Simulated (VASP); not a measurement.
# GaP: polarisation by the Berry phase, part 3 of 3

Wanted: a Born charge of GaP from Berry phases. The cell is of the zinc-blende type, one of the forms listed for this formula, which need not be the common one. The start is a cell from a database of measured crystal structures.

VASP 6.6.1, plane waves and PAW; the level of theory is named at each step.

So far, gap on the k-mesh (eV): step 2 (ground state) 1.64. Also mean electronic dielectric tensor with local fields: step 3 (linear response) 11.2.

## 4. Berry phase, displacement (A) -0.04

This step: PBE, displaced atoms; plane waves and PAW (Ga_d, P) (VASP 6.6.1).

One atom is moved along a line, and LCALCPOL gives the Berry-phase dipole at each place.

The input, INCAR:

```
SYSTEM = GaP
PREC = Accurate
ENCUT = 400
EDIFF = 1E-08
NELM = 100
ISMEAR = 0
SIGMA = 0.01
LREAL = .FALSE.
ALGO = Normal
GGA = PE
NBANDS = 15
LWAVE = .FALSE.
LCHARG = .FALSE.
KPAR = 2
LCALCPOL = .TRUE.
DIPOL = 0.125 0.125 0.125
```

The input, POSCAR:

```
GaP
1.0
    0.0000000000      2.7252500000      2.7252500000
    2.7252500000      0.0000000000      2.7252500000
    2.7252500000      2.7252500000      0.0000000000
Ga P
1 1
Direct
   -0.0073387763      0.0073387763     -0.0073387763
    0.7500000000      0.7500000000      0.7500000000
```

The input, KPOINTS:

```
Automatic mesh
0
Gamma
8 8 8
0 0 0
```

PAW data sets: Ga_d and P (PBE family, release 64).

Run with:

```sh
$ mpirun -np 2 vasp_std
```

The log of the run:

```text
[... set-up lines as in an earlier step ...]
 entering main loop
       N       E                     dE             d eps       ncg     rms          rms(c)
DAV:   1     0.733880909102E+02    0.73388E+02   -0.80186E+03  2953   0.151E+03
DAV:   2    -0.381701973031E+01   -0.77205E+02   -0.73668E+02  3235   0.283E+02
DAV:   3    -0.928599453206E+01   -0.54690E+01   -0.54501E+01  3522   0.642E+01
DAV:   4    -0.937503786234E+01   -0.89043E-01   -0.89013E-01  3599   0.889E+00
DAV:   5    -0.937684819624E+01   -0.18103E-02   -0.18102E-02  3664   0.108E+00    0.425E+00
DAV:   6    -0.913032598621E+01    0.24652E+00   -0.39963E-01  4457   0.110E+01    0.281E+00
DAV:   7    -0.910357860762E+01    0.26747E-01   -0.10038E-01  3813   0.220E+00    0.113E+00
DAV:   8    -0.910382172790E+01   -0.24312E-03   -0.13832E-02  3509   0.152E+00    0.182E-01
DAV:   9    -0.910420444797E+01   -0.38272E-03   -0.14008E-03  3739   0.557E-01    0.839E-02
DAV:  10    -0.910427183377E+01   -0.67386E-04   -0.11091E-04  4342   0.114E-01    0.396E-02
DAV:  11    -0.910434256958E+01   -0.70736E-04   -0.99053E-05  3396   0.870E-02    0.506E-03
DAV:  12    -0.910434219983E+01    0.36975E-06   -0.30416E-06  3604   0.239E-02    0.288E-03
DAV:  13    -0.910434253618E+01   -0.33636E-06   -0.94997E-07  3648   0.815E-03    0.194E-03
DAV:  14    -0.910434254082E+01   -0.46339E-08   -0.32252E-08  3514   0.156E-03
 p_tot=( -0.191E+02 -0.192E+02 -0.191E+02 )
   1 F= -.91043425E+01 E0= -.91043425E+01  d E =-.180448E-27
```

The job ended after 56 s (2 MPI ranks of AMD EPYC 7R43, shared host; peak memory 0.32 GiB; 1.8 min of CPU time).

OUTCAR, selected parts (step 4):

```text
 Subroutine GETGRP returns: Found  4 space group operations
 (whereof  4 operations were pure point group operations)

The static configuration has the point symmetry C_2v.

 Found     95 irreducible k-points:

   k-points           NKPTS =     95   k-points in BZ     NKDIM =     95   number of bands    NBANDS=     15

   NELECT =      18.0000    total number of electrons

 E-fermi :   4.8413

 k-point     1 :       0.0000    0.0000    0.0000
  band No.  band energies     occupation
    ...
      5      -9.8025      2.00000
      6      -7.8407      2.00000
      7       4.5287      2.00000
      8       4.6563      2.00000
      9       4.7688      2.00000
     10       6.4763      0.00000
     11       8.4747      0.00000
     12       8.5349      0.00000
     13       8.6122      0.00000
     14      13.4539      0.00000
    ...

 k-point     2 :       0.1250    0.0000    0.0000
  band No.  band energies     occupation
    ...
      5      -9.8025      2.00000
      6      -7.6393      2.00000
      7       3.0857      2.00000
      8       4.3079      2.00000
      9       4.4744      2.00000
     10       7.0721      0.00000
     11       8.8302      0.00000
     12       8.9585      0.00000
     13       9.1273      0.00000
     14      13.8306      0.00000
    ...

            Ionic dipole moment: p[ion]=(   -19.07675   -19.59675   -19.07675 ) |e| Angst

 Total electronic dipole moment: p[elc]=(    -0.00934     0.42348    -0.00934 ) |e| Angst

  Total        0.5964285      0.5781982      0.5964285      0.0000000      0.0000000      0.3129328
  in kB       23.6058675     22.8843341     23.6058675      0.0000000      0.0000000     12.3854749
  external PRESSURE =      23.3653564 kB  Pullay stress =       0.0000000 kB

 POSITION                                       TOTAL-FORCE (eV/Angst)
 -----------------------------------------------------------------------------------
      2.72525      5.41050      2.72525         0.000000      0.401885      0.000000
      4.08788      4.08788      4.08788         0.000000     -0.401885      0.000000
 -----------------------------------------------------------------------------------
    total drift:                               -0.000003      0.000605     -0.000003

  FREE ENERGIE OF THE ION-ELECTRON SYSTEM (eV)
  ---------------------------------------------------
  free  energy   TOTEN  =        -9.1043425408 eV

  energy  without entropy=       -9.1043425408  energy(sigma->0) =       -9.10434254

[... 4 parts as in an earlier step ...]

[... 7 further parts left out ...]
```

Numbers from this step:

```
free energy (TOTEN)            : -9.104 eV
Fermi energy                   : 4.841 eV
pressure                       : 2.337 GPa
dipole ionic                   : -19.08, -19.60, -19.08 e·Å
dipole electronic              : -0.00934, 0.4235, -0.00934 e·Å
polarization branch            : -755.4, -758.9, -755.4 uC/cm², modulo the quantum
gap on the k-mesh              : 1.486 eV
least direct gap on the k-mesh : 1.708 eV
```

At -0.04 Å the ionic and electronic dipoles along y are -19.597 and 0.423 e Å.

## 5. Berry phase, displacement (A) -0.02

The next place on the path.

INCAR is that of step 4.

Edit POSCAR of step 4 so:

```diff
@@ -8,3 +8,3 @@
 Direct
-   -0.0073387763      0.0073387763     -0.0073387763
+   -0.0036693881      0.0036693881     -0.0036693881
     0.7500000000      0.7500000000      0.7500000000
```

KPOINTS is that of step 4.

Run with:

```sh
$ mpirun -np 2 vasp_std
```

The log of the run:

```text
[... set-up lines as in an earlier step ...]
 entering main loop
       N       E                     dE             d eps       ncg     rms          rms(c)
DAV:   1     0.736897627320E+02    0.73690E+02   -0.80125E+03  2929   0.151E+03
DAV:   2    -0.376290430459E+01   -0.77453E+02   -0.73976E+02  3186   0.284E+02
DAV:   3    -0.928997215513E+01   -0.55271E+01   -0.55084E+01  3529   0.645E+01
DAV:   4    -0.938038390505E+01   -0.90412E-01   -0.90359E-01  3577   0.893E+00
[...]
DAV:  12    -0.911038501984E+01    0.37825E-06   -0.30878E-06  3583   0.244E-02    0.282E-03
DAV:  13    -0.911038535947E+01   -0.33963E-06   -0.95715E-07  3613   0.831E-03    0.190E-03
DAV:  14    -0.911038536206E+01   -0.25902E-08   -0.34178E-08  3493   0.166E-03
 p_tot=( -0.191E+02 -0.191E+02 -0.191E+02 )
   1 F= -.91103854E+01 E0= -.91103854E+01  d E =-.278462E-60
```

Wall time 52 s (2 MPI ranks); peak memory 0.32 GiB.

OUTCAR, selected parts (step 5):

```text
  Total        0.5818520      0.5776288      0.5818520      0.0000000      0.0000000      0.1565185
  in kB       23.0289449     22.8617964     23.0289449      0.0000000      0.0000000      6.1947979
  external PRESSURE =      22.9732288 kB  Pullay stress =       0.0000000 kB

 POSITION                                       TOTAL-FORCE (eV/Angst)
 -----------------------------------------------------------------------------------
      2.72525      5.43050      2.72525         0.000000      0.201465      0.000000
      4.08788      4.08788      4.08788         0.000000     -0.201465      0.000000
 -----------------------------------------------------------------------------------
    total drift:                               -0.000004      0.000940     -0.000004

  FREE ENERGIE OF THE ION-ELECTRON SYSTEM (eV)
  ---------------------------------------------------
  free  energy   TOTEN  =        -9.1103853621 eV

  energy  without entropy=       -9.1103853621  energy(sigma->0) =       -9.11038536

[... 2 parts as in an earlier step ...]

[... 1 further part left out ...]
[key lines of the parts left out:]
E-fermi :   4.8251
```

At -0.02 Å the ionic and electronic dipoles along y are -19.337 and 0.207 e Å.

## 6. Berry phase, displacement (A) 0

This step: PBE; plane waves and PAW (Ga_d, P) (VASP 6.6.1).

The next place on the path.

INCAR is that of step 5.

Edit POSCAR of step 5 so:

```diff
@@ -8,3 +8,3 @@
 Direct
-   -0.0036693881      0.0036693881     -0.0036693881
+    0.0000000000      0.0000000000      0.0000000000
     0.7500000000      0.7500000000      0.7500000000
```

KPOINTS is that of step 5.

Run with:

```sh
$ mpirun -np 2 vasp_std
```

The log of the run:

```text
[... set-up lines as in an earlier step ...]
 entering main loop
       N       E                     dE             d eps       ncg     rms          rms(c)
[... 14 cycles as in an earlier step ...]
 p_tot=( -0.191E+02 -0.191E+02 -0.191E+02 )
   1 F= -.91124095E+01 E0= -.91124095E+01  d E =-.318405E-32
```

Run time: 40 s. Hardware: 2 MPI ranks; peak memory 0.27 GiB.

Parts of OUTCAR (step 6):

```text
  FREE ENERGIE OF THE ION-ELECTRON SYSTEM (eV)
  ---------------------------------------------------
  free  energy   TOTEN  =        -9.1124094565 eV

  energy  without entropy=       -9.1124094565  energy(sigma->0) =       -9.11240946

[... 4 parts as in an earlier step ...]

[... 1 further part left out ...]
[key lines of the parts left out:]
E-fermi :   4.7332
```

At the undisplaced site the ionic and electronic dipoles along y are -19.077 and -0.009 e Å.

## 7. Berry phase, displacement (A) 0.02

This step: PBE, displaced atoms; plane waves and PAW (Ga_d, P) (VASP 6.6.1).

The next place on the path.

INCAR is that of step 6.

Edit POSCAR of step 6 so:

```diff
@@ -8,3 +8,3 @@
 Direct
-    0.0000000000      0.0000000000      0.0000000000
+    0.0036693881     -0.0036693881      0.0036693881
     0.7500000000      0.7500000000      0.7500000000
```

KPOINTS is that of step 6.

Run with:

```sh
$ mpirun -np 2 vasp_std
```

The log of the run:

```text
[... set-up lines as in an earlier step ...]
 entering main loop
       N       E                     dE             d eps       ncg     rms          rms(c)
DAV:   1     0.738409930909E+02    0.73841E+02   -0.80051E+03  2906   0.151E+03
DAV:   2    -0.378161454496E+01   -0.77623E+02   -0.74090E+02  3228   0.284E+02
DAV:   3    -0.929148520997E+01   -0.55099E+01   -0.54929E+01  3571   0.643E+01
DAV:   4    -0.938022017470E+01   -0.88735E-01   -0.88711E-01  3572   0.891E+00
[...]
DAV:  12    -0.911038460773E+01    0.36223E-06   -0.30658E-06  3625   0.244E-02    0.277E-03
DAV:  13    -0.911038494904E+01   -0.34131E-06   -0.95287E-07  3578   0.831E-03    0.190E-03
DAV:  14    -0.911038495035E+01   -0.13142E-08   -0.34239E-08  3598   0.168E-03
 p_tot=( -0.191E+02 -0.190E+02 -0.191E+02 )
   1 F= -.91103850E+01 E0= -.91103850E+01  d E =-.278243E-60
```

It took 53 s on 2 MPI ranks; peak memory 0.33 GiB; 1.7 min of CPU time.

From OUTCAR (step 7):

```text
  Total        0.5818415      0.5776190      0.5818415      0.0000000      0.0000000     -0.1564949
  in kB       23.0285329     22.8614090     23.0285329      0.0000000      0.0000000     -6.1938633
  external PRESSURE =      22.9728249 kB  Pullay stress =       0.0000000 kB

 POSITION                                       TOTAL-FORCE (eV/Angst)
 -----------------------------------------------------------------------------------
      2.72525      0.02000      2.72525         0.000000     -0.201478      0.000000
      4.08788      4.08788      4.08788         0.000000      0.201478      0.000000
 -----------------------------------------------------------------------------------
    total drift:                                0.000000     -0.000945     -0.000000

  FREE ENERGIE OF THE ION-ELECTRON SYSTEM (eV)
  ---------------------------------------------------
  free  energy   TOTEN  =        -9.1103849504 eV

  energy  without entropy=       -9.1103849504  energy(sigma->0) =       -9.11038495

[... 2 parts as in an earlier step ...]

[... 1 further part left out ...]
[key lines of the parts left out:]
E-fermi :   4.8251
```

At +0.02 Å the ionic and electronic dipoles along y are -18.817 and -0.226 e Å.

## 8. Berry phase, displacement (A) 0.04

The next place on the path.

INCAR is that of step 7.

Edit POSCAR of step 7 so:

```diff
@@ -8,3 +8,3 @@
 Direct
-    0.0036693881     -0.0036693881      0.0036693881
+    0.0073387763     -0.0073387763      0.0073387763
     0.7500000000      0.7500000000      0.7500000000
```

KPOINTS is that of step 7.

Run with:

```sh
$ mpirun -np 2 vasp_std
```

The log of the run:

```text
[... set-up lines as in an earlier step ...]
 entering main loop
       N       E                     dE             d eps       ncg     rms          rms(c)
DAV:   1     0.735300016391E+02    0.73530E+02   -0.80040E+03  2922   0.151E+03
DAV:   2    -0.377970884759E+01   -0.77310E+02   -0.73731E+02  3228   0.284E+02
DAV:   3    -0.928732203681E+01   -0.55076E+01   -0.54910E+01  3550   0.643E+01
DAV:   4    -0.937489593046E+01   -0.87574E-01   -0.87550E-01  3543   0.889E+00
[...]
DAV:  12    -0.910434164866E+01    0.34398E-06   -0.29860E-06  3653   0.238E-02    0.277E-03
DAV:  13    -0.910434199037E+01   -0.34172E-06   -0.94772E-07  3606   0.822E-03    0.193E-03
DAV:  14    -0.910434199031E+01    0.61846E-10   -0.33791E-08  3535   0.167E-03
 p_tot=( -0.191E+02 -0.190E+02 -0.191E+02 )
   1 F= -.91043420E+01 E0= -.91043420E+01  d E =-.180395E-27
```

Run time: 57 s. Hardware: 2 MPI ranks; peak memory 0.34 GiB; 1.8 min of CPU time.

From OUTCAR (step 8):

```text
  Total        0.5964522      0.5782278      0.5964522      0.0000000      0.0000000     -0.3129278
  in kB       23.6068035     22.8855048     23.6068035      0.0000000      0.0000000    -12.3852777
  external PRESSURE =      23.3663706 kB  Pullay stress =       0.0000000 kB

 POSITION                                       TOTAL-FORCE (eV/Angst)
 -----------------------------------------------------------------------------------
      2.72525      0.04000      2.72525        -0.000000     -0.401890     -0.000000
      4.08788      4.08788      4.08788         0.000000      0.401890      0.000000
 -----------------------------------------------------------------------------------
    total drift:                               -0.000001     -0.000593     -0.000001

  FREE ENERGIE OF THE ION-ELECTRON SYSTEM (eV)
  ---------------------------------------------------
  free  energy   TOTEN  =        -9.1043419903 eV

  energy  without entropy=       -9.1043419903  energy(sigma->0) =       -9.10434199

[... 2 parts as in an earlier step ...]

[... 1 further part left out ...]
[key lines of the parts left out:]
E-fermi :   4.8413
```

At +0.04 Å the ionic and electronic dipoles along y are -18.557 and -0.442 e Å.

## 9. Summary

This step: Born charge from Berry-phase polarisation, PBE; plane waves and PAW (VASP 6.6.1).

This step runs nothing: it gathers the runs above.

Numbers from this step:

* Born charge column from the Berry phase: 0, 2.179, 0 e
* force constant: 10.05 eV/Å²
* Born charge column from linear response: 0, 2.216, 0 e

The change of polarisation, branches joined by displacement:

| displacement (Å) | change of polarisation, branches joined (uC/cm²) |
| --- | --- |
| -0.0400 | -3.45 |
| -0.0200 | -1.72 |
| 0.0000 | 0 |
| 0.0200 | 1.72 |
| 0.0400 | 3.45 |

The energy above the lowest point by displacement:

| displacement (Å) | energy above the lowest point (meV) |
| --- | --- |
| -0.0400 | 8.07 |
| -0.0200 | 2.02 |
| 0.0000 | 0 |
| 0.0200 | 2.02 |
| 0.0400 | 8.07 |

## 10. Outcome

```json
{
  "Born charge column from the Berry phase": "0.00, 2.18, 0.00 e",
  "Born charge column from linear response": "0.00, 2.22, 0.00 e",
  "force constant": "10.1 eV/Å²"
}
```

**Reading.** The Berry phase gives Ga1 a Born charge of 2.18 e along y. Linear response gives 2.216 e against 2.179 e, a difference of 0.036 e. The dipole is defined up to a lattice vector times e, so only its changes along the path are used. Charge and force constant come from straight lines through all places from -0.04 to +0.04 Å, so they hold the curvature of the path, and the values at the undisplaced site can differ by some per cent. The force constant is minus the slope of the force on the moved atom, whose periodic images move with it while all else is held. The mesh of the Berry phase wasn't tested for convergence.

## Going back: too coarse a k mesh for the dielectric tensor

The run discussed here is shown in an earlier part, not in this one.

The dielectric tensor of the dielectric run of GaP at PBE comes from a 8×8×8 mesh. It converges far more slowly with the k mesh than the energy does, because the transitions with the least energy weigh most and often lie in a small part of the zone. VASP doesn't warn of that, so only denser meshes can show it.

The rerun has a denser mesh. Changes to INCAR:

```diff
-KPAR = 2
+KPAR = 8
```

KPOINTS:

```
Automatic mesh
0
Gamma
16 16 16
0 0 0
```

KPAR shares the k points among the ranks. Before and after:

| run | k mesh | ε∞ xx | Born charge xx of the first Ga (e) | Born charge xx of the first P (e) | wall time |
| --- | --- | --- | --- | --- | --- |
| first run | 8×8×8 | 11.168 | 2.216 | -2.216 | 3.1 min |
| the same again | 8×8×8 | 11.168 | 2.216 | -2.216 | 30 s |
| test | 12×12×12 | 10.449 | 2.167 | -2.167 | 61 s |
| rerun | 16×16×16 | 10.362 | 2.162 | -2.162 | 2.5 min |

The last two rows agree within 0.088 in ε∞ and 0.005 e, so these results are converged in this setting to about that. The first run was on 2 MPI ranks of AMD EPYC 7R43 (Zen 3), shared host. The new runs used another build of VASP 6.6.1, on 8 MPI ranks of AMD EPYC (Zen 3) in a virtual machine, shared host.

ε∞ xx goes from 11.168 to 10.362 (-7.2 %), the Born charge xx of the first Ga goes from 2.216 to 2.162 e (-2.4 %) and the Born charge xx of the first P goes from -2.216 to -2.162 e (-2.4 %). These values supersede the first ones. Other numbers and conclusions above still rest on the first settings, and may be off too.

[Lines on the potential files, build, host, timing and source positions are cut from VASP's logs without a mark.]

[Logs are printed without paths, hosts, clocks, repeated set-up lines and the standing remarks that a program may print on its own settings, such as how far it seeks lower states.]

[Hosts, paths, dates, database ids (printed as entryN), source tags and the programs' standing remarks are cut or masked in the printed files.]
